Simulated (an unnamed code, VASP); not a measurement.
# GaP in two plane-wave programs, part 2 of 2

One calculation is typed for both programs; each brings its own data sets. How far apart do they land? The cell is taken from a series of runs on this material, whose earlier steps may have relaxed, scaled, displaced or heated it; both programs get it as it stands.

VASP 6.6.1 and the unnamed code.

So far: The starting structure; the unnamed code: zone-centre phonons, PBE.

### Step 3. VASP: zone-centre phonons, PBE

Level of this step: PBE; plane waves and PAW (Ga_d, P) (VASP).

The same cell, functional and mesh now go to VASP, with its own data sets.

Lines of VASP's logs that name or quote its potential files are left out.

INCAR reads:

```
SYSTEM = GaP
PREC = Accurate
ENCUT = 500
EDIFF = 1E-08
NELM = 120
ISMEAR = 0
SIGMA = 0.01
LREAL = .FALSE.
ALGO = Normal
GGA = PE
NBANDS = 15
LORBIT = 11
LWAVE = .FALSE.
LCHARG = .FALSE.
ISIF = 2
IBRION = 8
LEPSILON = .TRUE.
LASPH = .TRUE.
GGA_COMPAT = .FALSE.
EFERMI = MIDGAP
KPAR = 2
```

POSCAR reads:

```
GaP
1.0
    0.0000000000      2.7252500000      2.7252500000
    2.7252500000      0.0000000000      2.7252500000
    2.7252500000      2.7252500000      0.0000000000
Ga P
1 1
Direct
    0.0000000000      0.0000000000      0.0000000000
    0.2500000000      0.2500000000      0.2500000000
```

KPOINTS reads:

```
Automatic mesh
0
Gamma
8 8 8
0 0 0
```

Potentials, in the order of the species: Ga_d and P (PBE family, release 64).

Started as:

```console
$ mpirun -np 2 vasp_std
```

Numbers of over 12 decimals in the logs are rounded to 6 here.

What it wrote:

```text
[banner, memory and clock lines left out]
running    2 mpi-ranks, on    1 nodes
 distrk:  each k-point on    1 cores,    2 groups
 distr:  one band on    1 cores,    1 groups

 POSCAR found type information on POSCAR GaP
 POSCAR found :  2 types and       2 ions
 LDA part: xc-table for (Slater+PW92), standard interpolation
 POSCAR, INCAR and KPOINTS ok, starting setup
 FFT: planning ... GRIDC
 FFT: planning ... GRID_SOFT
 FFT: planning ... GRID
 WAVECAR not read
 entering main loop
       N       E                     dE             d eps       ncg     rms          rms(c)
DAV:   1     0.806906777080E+02    0.80691E+02   -0.88697E+03   886   0.167E+03
DAV:   2    -0.302054426292E+01   -0.83711E+02   -0.79652E+02   975   0.311E+02
DAV:   3    -0.928049305997E+01   -0.62599E+01   -0.62359E+01  1108   0.680E+01
DAV:   4    -0.938312077750E+01   -0.10263E+00   -0.10260E+00  1040   0.955E+00
DAV:   5    -0.938535518868E+01   -0.22344E-02   -0.22343E-02  1130   0.124E+00    0.425E+00
DAV:   6    -0.914229133367E+01    0.24306E+00   -0.39967E-01  1347   0.112E+01    0.281E+00
DAV:   7    -0.911516287723E+01    0.27128E-01   -0.10028E-01  1148   0.221E+00    0.112E+00
DAV:   8    -0.911548114107E+01   -0.31826E-03   -0.13958E-02  1053   0.152E+00    0.187E-01
DAV:   9    -0.911587630523E+01   -0.39516E-03   -0.14355E-03  1148   0.562E-01    0.861E-02
DAV:  10    -0.911594164143E+01   -0.65336E-04   -0.11237E-04  1361   0.114E-01    0.406E-02
DAV:  11    -0.911601236358E+01   -0.70722E-04   -0.98512E-05  1024   0.863E-02    0.508E-03
DAV:  12    -0.911601203249E+01    0.33109E-06   -0.29862E-06  1113   0.240E-02    0.280E-03
DAV:  13    -0.911601237572E+01   -0.34323E-06   -0.94389E-07  1101   0.845E-03    0.186E-03
DAV:  14    -0.911601237253E+01    0.31914E-08   -0.34858E-08  1079   0.180E-03
   1 F= -.91160124E+01 E0= -.91160124E+01  d E =0.000000E+00
 Linear response reoptimize wavefunctions to high precision
DAV:   1    -0.911601237291E+01   -0.38199E-09   -0.43279E-09  1101   0.477E-04
DAV:   2    -0.911601237290E+01    0.13642E-10   -0.15390E-10   631   0.974E-05
 Linear response G [H, r] |phi>, progress :
  Direction:   1
       N       E                     dE             d eps       ncg     rms
RMM:   1    -0.403616831629E+02   -0.40362E+02    0.17053E+02  1006   0.233E+02
RMM:   2    -0.491277982204E+02   -0.87661E+01   -0.11761E+01  1807   0.347E+01
RMM:   3    -0.510091071790E+02   -0.18813E+01   -0.24084E+00  1791   0.850E+00
[... 3 lines left out ...]
RMM:   7    -0.509887234790E+02   -0.80481E-03   -0.11970E-03  1913   0.715E-02
RMM:   8    -0.509886177347E+02    0.10574E-03    0.21994E-05  1949   0.284E-02
RMM:   9    -0.509886273738E+02   -0.96391E-05   -0.48428E-05  1921   0.127E-02
RMM:  10    -0.509886247865E+02    0.25872E-05   -0.16361E-05  1892   0.675E-03
RMM:  11    -0.509886258641E+02   -0.10775E-05   -0.25854E-05  1719   0.412E-03
RMM:  12    -0.509886258055E+02    0.58591E-07   -0.24822E-05  1492   0.304E-03
RMM:  13    -0.509886258579E+02   -0.52427E-07   -0.25263E-05  1271   0.248E-03
RMM:  14    -0.509886257160E+02    0.14186E-06   -0.23978E-05  1131   0.232E-03
RMM:  15    -0.509886258283E+02   -0.11227E-06   -0.25597E-05  1052   0.212E-03
RMM:  16    -0.509886254957E+02    0.33258E-06   -0.21317E-05  1017   0.217E-03
RMM:  17    -0.509886256268E+02   -0.13108E-06   -0.25941E-05   995   0.206E-03
RMM:  18    -0.509886257075E+02   -0.80663E-07   -0.16369E-05   943   0.213E-03
 Linear response G [H, r] |phi>, progress :
  Direction:   2
       N       E                     dE             d eps       ncg     rms
RMM:   1    -0.398421885068E+02   -0.39842E+02    0.13978E+02  1019   0.232E+02
RMM:   2    -0.500746954097E+02   -0.10233E+02   -0.64122E+00  1797   0.341E+01
RMM:   3    -0.524680258673E+02   -0.23933E+01   -0.22426E+00  1755   0.834E+00
RMM:   4    -0.524360185134E+02    0.32007E-01    0.64612E-02  1855   0.232E+00
RMM:   5    -0.524600883334E+02   -0.24070E-01   -0.49056E-02  1860   0.607E-01
RMM:   6    -0.524557083211E+02    0.43800E-02    0.60382E-03  1883   0.194E-01
RMM:   7    -0.524565207281E+02   -0.81241E-03   -0.11518E-03  1898   0.677E-02
RMM:   8    -0.524564170228E+02    0.10371E-03    0.38376E-05  1926   0.264E-02
RMM:   9    -0.524564262875E+02   -0.92647E-05   -0.25436E-05  1922   0.114E-02
RMM:  10    -0.524564243653E+02    0.19222E-05   -0.27329E-07  1899   0.592E-03
RMM:  11    -0.524564252036E+02   -0.83835E-06   -0.74910E-06  1705   0.339E-03
RMM:  12    -0.524564254825E+02   -0.27891E-06   -0.10391E-05  1479   0.235E-03
RMM:  13    -0.524564252645E+02    0.21800E-06   -0.72136E-06  1258   0.183E-03
RMM:  14    -0.524564255426E+02   -0.27806E-06   -0.95878E-06  1121   0.160E-03
RMM:  15    -0.524564254767E+02    0.65887E-07   -0.88955E-06  1049   0.151E-03
[...]
RMM:   6    -0.150160939152E+01   -0.11772E-05   -0.51869E-06  1854   0.128E-02
RMM:   7    -0.150160952011E+01   -0.12859E-06   -0.39873E-07  1865   0.436E-03
RMM:   8    -0.150160953237E+01   -0.12258E-07    0.55604E-08  1838   0.157E-03
RMM:   9    -0.150160956412E+01   -0.31748E-07   -0.17178E-07  1668   0.549E-04
[...]
Linear response to external field, progress :
  Direction:   2
       N       E                     dE             d eps       ncg     rms          rms(c)
RMM:   1    -0.164118540722E+00   -0.16412E+00    0.48342E+00  3131   0.814E+00
RMM:   2    -0.119362225677E+01   -0.10295E+01   -0.74480E-02  5641   0.176E+00    0.149E+00
RMM:   3    -0.116341715840E+01    0.30205E-01   -0.29430E-02  5771   0.994E-01    0.884E-01
RMM:   4    -0.120658926783E+01   -0.43172E-01   -0.27516E-02  5801   0.955E-01    0.188E-01
RMM:   5    -0.122222590171E+01   -0.15637E-01   -0.18025E-03  5893   0.285E-01    0.398E-02
RMM:   6    -0.122804946543E+01   -0.58236E-02   -0.18200E-04  5942   0.101E-01    0.315E-02
RMM:   7    -0.122864888406E+01   -0.59942E-03   -0.38499E-05  5684   0.396E-02    0.304E-03
RMM:   8    -0.122899592430E+01   -0.34704E-03    0.14864E-06  6195   0.137E-02    0.179E-03
RMM:   9    -0.122896477934E+01    0.31145E-04   -0.36906E-06  5891   0.519E-03    0.676E-04
RMM:  10    -0.122896561761E+01   -0.83827E-06    0.17523E-07  5986   0.201E-03    0.255E-04
RMM:  11    -0.122895738768E+01    0.82299E-05   -0.35727E-07  5946   0.889E-04    0.113E-04
RMM:  12    -0.122895563184E+01    0.17558E-05   -0.13909E-07  5496   0.349E-04    0.529E-05
RMM:  13    -0.122895492748E+01    0.70436E-06   -0.22290E-07  3234   0.153E-04    0.867E-06
 change of polarisation eV/A/(eV/A) component  2 :     0.748     2.277     0.331
 dielectric tensor                  component  2 :     3.342    11.179     1.480
 Linear response to external field, progress :
  Direction:   3
       N       E                     dE             d eps       ncg     rms          rms(c)
RMM:   1    -0.163040162183E+00   -0.16304E+00    0.48449E+00  3130   0.814E+00
RMM:   2    -0.119360928550E+01   -0.10306E+01   -0.74811E-02  5639   0.176E+00    0.149E+00
RMM:   3    -0.116342164696E+01    0.30188E-01   -0.29449E-02  5776   0.994E-01    0.884E-01
RMM:   4    -0.120659916480E+01   -0.43178E-01   -0.27501E-02  5796   0.955E-01    0.188E-01
RMM:   5    -0.122222210479E+01   -0.15623E-01   -0.18058E-03  5896   0.285E-01    0.398E-02
RMM:   6    -0.122804644011E+01   -0.58243E-02   -0.17626E-04  5938   0.101E-01    0.315E-02
RMM:   7    -0.122865305481E+01   -0.60661E-03   -0.38713E-05  5688   0.396E-02    0.303E-03
RMM:   8    -0.122899515810E+01   -0.34210E-03    0.28456E-06  6192   0.136E-02    0.180E-03
RMM:   9    -0.122896481755E+01    0.30341E-04   -0.44152E-06  5893   0.518E-03    0.681E-04
RMM:  10    -0.122896589198E+01   -0.10744E-05    0.23828E-07  5990   0.201E-03    0.250E-04
RMM:  11    -0.122895796109E+01    0.79309E-05   -0.44453E-07  5945   0.893E-04    0.117E-04
RMM:  12    -0.122895604783E+01    0.19133E-05   -0.59682E-08  5558   0.351E-04    0.541E-05
RMM:  13    -0.122895539948E+01    0.64834E-06   -0.21349E-07  3244   0.153E-04    0.879E-06
 change of polarisation eV/A/(eV/A) component  3 :     0.598     0.526     2.277
 dielectric tensor                  component  3 :     2.672     2.351    11.179
 Linear response DOF=           2
 Linear response progress:
  Degree of freedom:   1/  2
       N       E                     dE             d eps       ncg     rms          rms(c)
RMM:   1    -0.164229384830E+00   -0.16423E+00    0.85665E-02  3598   0.811E+00
RMM:   2    -0.163017649529E+00    0.12117E-02   -0.27559E-02  5449   0.138E+00    0.531E-02
RMM:   3    -0.163129698552E+00   -0.11205E-03   -0.35115E-03  5757   0.396E-01    0.409E-02
[... 12 lines left out ...]
RMM:  16    -0.162921591150E+00    0.84193E-08    0.19614E-07  3759   0.273E-05    0.614E-07
RMM:  17    -0.162921605608E+00   -0.14457E-07    0.47790E-08  4061   0.250E-05    0.172E-07
RMM:  18    -0.162921602627E+00    0.29809E-08    0.75170E-08  3673   0.236E-05    0.214E-07
 first order change of Fermi-energy  -0.10623E+01
 force on displaced ion       1 direction 1 : -10.058   0.000   0.000
 Born effective charge ion    1 direction 1 :   2.161   0.000   0.000
 Linear response progress:
  Degree of freedom:   2/  2
       N       E                     dE             d eps       ncg     rms          rms(c)
RMM:   1    -0.506590493356E-01   -0.50659E-01    0.10279E-02  6381   0.178E+00
RMM:   2    -0.473393843151E-01    0.33197E-02   -0.55113E-03  5188   0.509E-01    0.118E-01
RMM:   3    -0.474778411215E-01   -0.13846E-03   -0.37626E-04  5682   0.160E-01    0.593E-02
RMM:   4    -0.478622548875E-01   -0.38441E-03   -0.25888E-05  5602   0.614E-02    0.118E-02
RMM:   5    -0.479021662303E-01   -0.39911E-04    0.41651E-06  5978   0.219E-02    0.703E-03
RMM:   6    -0.478859734743E-01    0.16193E-04   -0.42933E-07  5638   0.786E-03    0.410E-03
RMM:   7    -0.478848943413E-01    0.10791E-05   -0.94835E-07  5829   0.317E-03    0.211E-04
RMM:   8    -0.478828038770E-01    0.20905E-05   -0.49726E-08  5791   0.104E-03    0.157E-04
RMM:   9    -0.478823713590E-01    0.43252E-06    0.12273E-08  5847   0.341E-04    0.283E-05
RMM:  10    -0.478824559984E-01   -0.84639E-07    0.20788E-08  5809   0.122E-04    0.499E-06
RMM:  11    -0.478824768233E-01   -0.20825E-07   -0.97100E-09  5868   0.498E-05    0.538E-06
RMM:  12    -0.478824756136E-01    0.12097E-08   -0.55002E-09  5838   0.256E-05    0.949E-07
 first order change of Fermi-energy   0.10626E+01
 force on displaced ion       2 direction 1 : -10.023   0.000   0.000
 Born effective charge ion    2 direction 1 :  -2.284   0.000   0.000
 Born effective charges drift removed
 Linear response finished
```

From OUTCAR (step 3):

```text
ion  position               nearest neighbor table
   1  0.000  0.000  0.000-   2 2.36   2 2.36   2 2.36   2 2.36
   2  0.250  0.250  0.250-   1 2.36   1 2.36   1 2.36   1 2.36

  LATTYP: Found a face centered cubic cell.
 ALAT       =     5.4505000000

 Subroutine GETGRP returns: Found 24 space group operations
 (whereof 24 operations were pure point group operations)

The static configuration has the point symmetry T_d .

 Found     29 irreducible k-points:

   k-points           NKPTS =     29   k-points in BZ     NKDIM =     29   number of bands    NBANDS=     15

   dimension x,y,z NGX =    28 NGY =   28 NGZ =   28
   dimension x,y,z NGXF=    56 NGYF=   56 NGZF=   56

   ENCUT  =  500.0 eV  36.75 Ry    6.06 a.u.   7.03  7.03  7.03*2*pi/ulx,y,z

   NELECT =      18.0000    total number of electrons

 k-points in reciprocal lattice and weights: Automatic mesh
   0.00000000  0.00000000  0.00000000       0.002
   0.12500000  0.00000000  0.00000000       0.016
   0.25000000  0.00000000  0.00000000       0.016
   0.37500000  0.00000000  0.00000000       0.016
   0.50000000  0.00000000  0.00000000       0.008
   0.12500000  0.12500000  0.00000000       0.012
   0.25000000  0.12500000  0.00000000       0.047
   0.37500000  0.12500000  0.00000000       0.047
   0.50000000  0.12500000  0.00000000       0.047
[...]
-0.37500000  0.50000000  0.12500000       0.023
  -0.25000000  0.50000000  0.25000000       0.012

 average (electrostatic) potential at core
       1 -65.3849       2 -83.4039

  Total        0.6242922      0.6242922      0.6242922     -0.0000000     -0.0000000     -0.0000000
  in kB       24.7086766     24.7086766     24.7086766     -0.0000000     -0.0000000     -0.0000000
  external PRESSURE =      24.7086766 kB  Pullay stress =       0.0000000 kB

  energy-cutoff  :      500.00
  volume of cell :       40.48
      direct lattice vectors                 reciprocal lattice vectors
     0.000000000  2.725250000  2.725250000    -0.183469406  0.183469406  0.183469406
     2.725250000  0.000000000  2.725250000     0.183469406 -0.183469406  0.183469406
     2.725250000  2.725250000  0.000000000     0.183469406  0.183469406 -0.183469406

 POSITION                                       TOTAL-FORCE (eV/Angst)
 -----------------------------------------------------------------------------------
      0.00000      0.00000      0.00000        -0.000000      0.000000     -0.000000
      1.36262      1.36262      1.36262         0.000000      0.000000      0.000000
 -----------------------------------------------------------------------------------
    total drift:                                0.000001      0.000001      0.000001

 MACROSCOPIC STATIC DIELECTRIC TENSOR (including local field effects in DFT)
 ------------------------------------------------------
          11.179065    -0.000000     0.000000
          -0.000000    11.179065     0.000000
          -0.000000     0.000000    11.179065
 ------------------------------------------------------

 PIEZOELECTRIC TENSOR (including local field effects)  for field in x, y, z        (C/m^2)
          XX          YY          ZZ          XY          YZ          ZX
  --------------------------------------------------------------------------------
  x    -0.00000     0.00000     0.00000     0.00000    -0.81223     0.00000
  y     0.00000    -0.00000     0.00000     0.00000     0.00000    -0.81223
  z     0.00000     0.00000    -0.00000    -0.81223     0.00000     0.00000

 BORN EFFECTIVE CHARGES (including local field effects) (in |e|, cummulative output)
 ---------------------------------------------------------------------------------
 ion    1
    1     2.21977     0.00000     0.00000
    2     0.00000     2.21977     0.00000
    3     0.00000     0.00000     2.21977
 ion    2
    1    -2.21977     0.00000     0.00000
    2     0.00000    -2.21977     0.00000
    3     0.00000     0.00000    -2.21977

 Eigenvectors and eigenvalues of the dynamical matrix
 ----------------------------------------------------

   1 f  =   10.693035 THz    67.186318 2PiTHz  356.681243 cm-1    44.222818 meV
             X         Y         Z           dx          dy          dz
      0.000000  0.000000  0.000000    -0.555293   -0.000000   -0.000000
      1.362625  1.362625  1.362625     0.831655    0.000000    0.000000

   2 f  =   10.693035 THz    67.186318 2PiTHz  356.681243 cm-1    44.222818 meV
             X         Y         Z           dx          dy          dz
      0.000000  0.000000  0.000000     0.000000   -0.555293   -0.000000
      1.362625  1.362625  1.362625    -0.000000    0.831655    0.000000

   3 f  =   10.693035 THz    67.186318 2PiTHz  356.681243 cm-1    44.222818 meV
             X         Y         Z           dx          dy          dz
      0.000000  0.000000  0.000000     0.000000    0.000000   -0.555293
      1.362625  1.362625  1.362625     0.000000    0.000000    0.831655

   4 f/i=    0.008730 THz     0.054850 2PiTHz    0.291192 cm-1     0.036103 meV
             X         Y         Z           dx          dy          dz
      0.000000  0.000000  0.000000    -0.477606    0.680839   -0.000000
      1.362625  1.362625  1.362625    -0.318896    0.454594    0.000000

   5 f/i=    0.008730 THz     0.054850 2PiTHz    0.291192 cm-1     0.036103 meV
             X         Y         Z           dx          dy          dz
      0.000000  0.000000  0.000000    -0.680839   -0.477606    0.000000
      1.362625  1.362625  1.362625    -0.454594   -0.318896    0.000000

   6 f/i=    0.008730 THz     0.054850 2PiTHz    0.291192 cm-1     0.036103 meV
             X         Y         Z           dx          dy          dz
      0.000000  0.000000  0.000000     0.000000    0.000000    0.831655
      1.362625  1.362625  1.362625     0.000000    0.000000    0.555293

 MACROSCOPIC STATIC DIELECTRIC TENSOR IONIC CONTRIBUTION
 ------------------------------------------------------
           2.193709     0.000000     0.000000
           0.000000     2.193709     0.000000
           0.000000     0.000000     2.193709
 ------------------------------------------------------

 ELASTIC MODULI CONTR FROM IONIC RELAXATION (kBar)
 Direction    XX          YY          ZZ          XY          YZ          ZX
 --------------------------------------------------------------------------------
 XX          -0.0000     -0.0000     -0.0000     -0.0000     -0.0000     -0.0000
 YY          -0.0000     -0.0000     -0.0000     -0.0000     -0.0000      0.0000
 ZZ          -0.0000     -0.0000     -0.0000     -0.0000     -0.0000     -0.0000
 XY          -0.0000     -0.0000     -0.0000   -216.9970      0.0000      0.0000
 YZ          -0.0000     -0.0000     -0.0000      0.0000   -216.9970      0.0000
 ZX          -0.0000      0.0000     -0.0000      0.0000      0.0000   -216.9970
 --------------------------------------------------------------------------------

 PIEZOELECTRIC TENSOR IONIC CONTR  for field in x, y, z        (C/m^2)
          XX          YY          ZZ          XY          YZ          ZX
  --------------------------------------------------------------------------------
  x     0.00000     0.00000     0.00000     0.00000     0.64922     0.00000
  y     0.00000    -0.00000     0.00000     0.00000     0.00000     0.64922
  z     0.00000     0.00000     0.00000     0.64922     0.00000     0.00000
```

### Step 4. Comparison

Known differences besides the potentials themselves: fixed occupations in the unnamed code, narrow Gaussian smearing in VASP; VASP's response is taken on the typed mesh, the unnamed code refines its own for the field response alone; the cutoff is 420 eV in the unnamed code and 500 eV in VASP. Total energies have different zeros and are not compared.

Compared:

```
                                     quantity  unnamed  VASP  difference
                                        ε∞ xx   10.37  11.18     -7.21 %
                                        ε∞ yy   10.37  11.18     -7.21 %
                                        ε∞ zz   10.37  11.18     -7.21 %
Born charge of Ga1 (mean of the diagonal) (e)    2.15   2.22       -0.07
 Born charge of P2 (mean of the diagonal) (e)   -2.15  -2.22       +0.07
                   optical mode 1 to 3 (cm⁻¹)   357.7  356.7     +0.28 %
```

Modes are paired by rising frequency, not by their patterns, so a pair may set unlike modes beside each other; they are those without the splitting of longitudinal modes.

### Step 5. Outcome

```yaml
difference_in_eps_infinity_xx_zone_centre_phonons_pbe: -7.2 %
```

What this shows: The difference in ε∞ xx is -7.2 % (zone-centre phonons, PBE), beyond the 5 % picked in this series as the mark of a large difference. What causes the difference of the zone-centre phonons, PBE pair stays open here. How closely two codes agree says nothing of how well the functional describes the real material.

### Correction: too coarse a k mesh for the dielectric tensor

The dielectric tensor of VASP's phonon run in step 3 comes from a 8×8×8 mesh. It converges far more slowly with the k mesh than the energy does, because the transitions with the least energy weigh most and often lie in a small part of the zone. VASP doesn't warn of that, so only denser meshes can show it.

The rerun has a denser mesh (without the modes, to save time). Changes to INCAR:

```diff
-IBRION = 8
-KPAR = 2
+KPAR = 8
```

KPOINTS:

```
Automatic mesh
0
Gamma
16 16 16
0 0 0
```

KPAR shares the k points among the ranks. The runs side by side:

| run | k mesh | ε∞ xx | Born charge xx of the first Ga (e) | Born charge xx of the first P (e) |
| --- | --- | --- | --- | --- |
| first run | 8×8×8 | 11.179 | 2.220 | -2.220 |
| the same again | 8×8×8 | 11.179 | 2.220 | -2.220 |
| test | 12×12×12 | 10.462 | 2.172 | -2.172 |
| rerun | 16×16×16 | 10.376 | 2.168 | -2.168 |

The last two rows agree within 0.087 in ε∞ and 0.005 e, so these results are converged in this setting to about that. The first run was on 2 MPI ranks of Intel Xeon 6975P-C (Granite Rapids), shared host. The new runs used another build of VASP 6.6.1, on 8 MPI ranks of AMD EPYC (Zen 3) in a virtual machine, shared host.

ε∞ xx goes from 11.179 to 10.376 (-7.2 %), the Born charge xx of the first Ga goes from 2.220 to 2.168 e (-2.3 %) and the Born charge xx of the first P goes from -2.220 to -2.168 e (-2.3 %). The new values replace the first ones. The other numbers above are still those of the first settings.

Beside the unnamed code, whose run is unchanged and keeps its own mesh (differences are the unnamed code less VASP):

| quantity | unnamed code | VASP, first | VASP, rerun | difference, first | difference, rerun |
| --- | --- | --- | --- | --- | --- |
| ε∞ xx | 10.373 | 11.179 | 10.376 | -0.806 | -0.002 |
| mean Born charge of the first Ga (e) | 2.148 | 2.220 | 2.168 | -0.072 | -0.020 |
| mean Born charge of the first P (e) | -2.148 | -2.220 | -2.168 | +0.072 | +0.020 |

The rerun lies closer to the unnamed code in every row, so VASP's set-up was at least part of the first difference there.

[Lines on the potential files, build, host, timing and source positions are cut from VASP's logs without a mark.]

[Logs are printed without paths, hosts, clocks, repeated set-up lines and the standing remarks that a program may print on its own settings, such as how far it seeks lower states.]

[Hosts, paths, dates, database ids (printed as entryN), source tags and the programs' standing remarks are cut or masked in the printed files.]
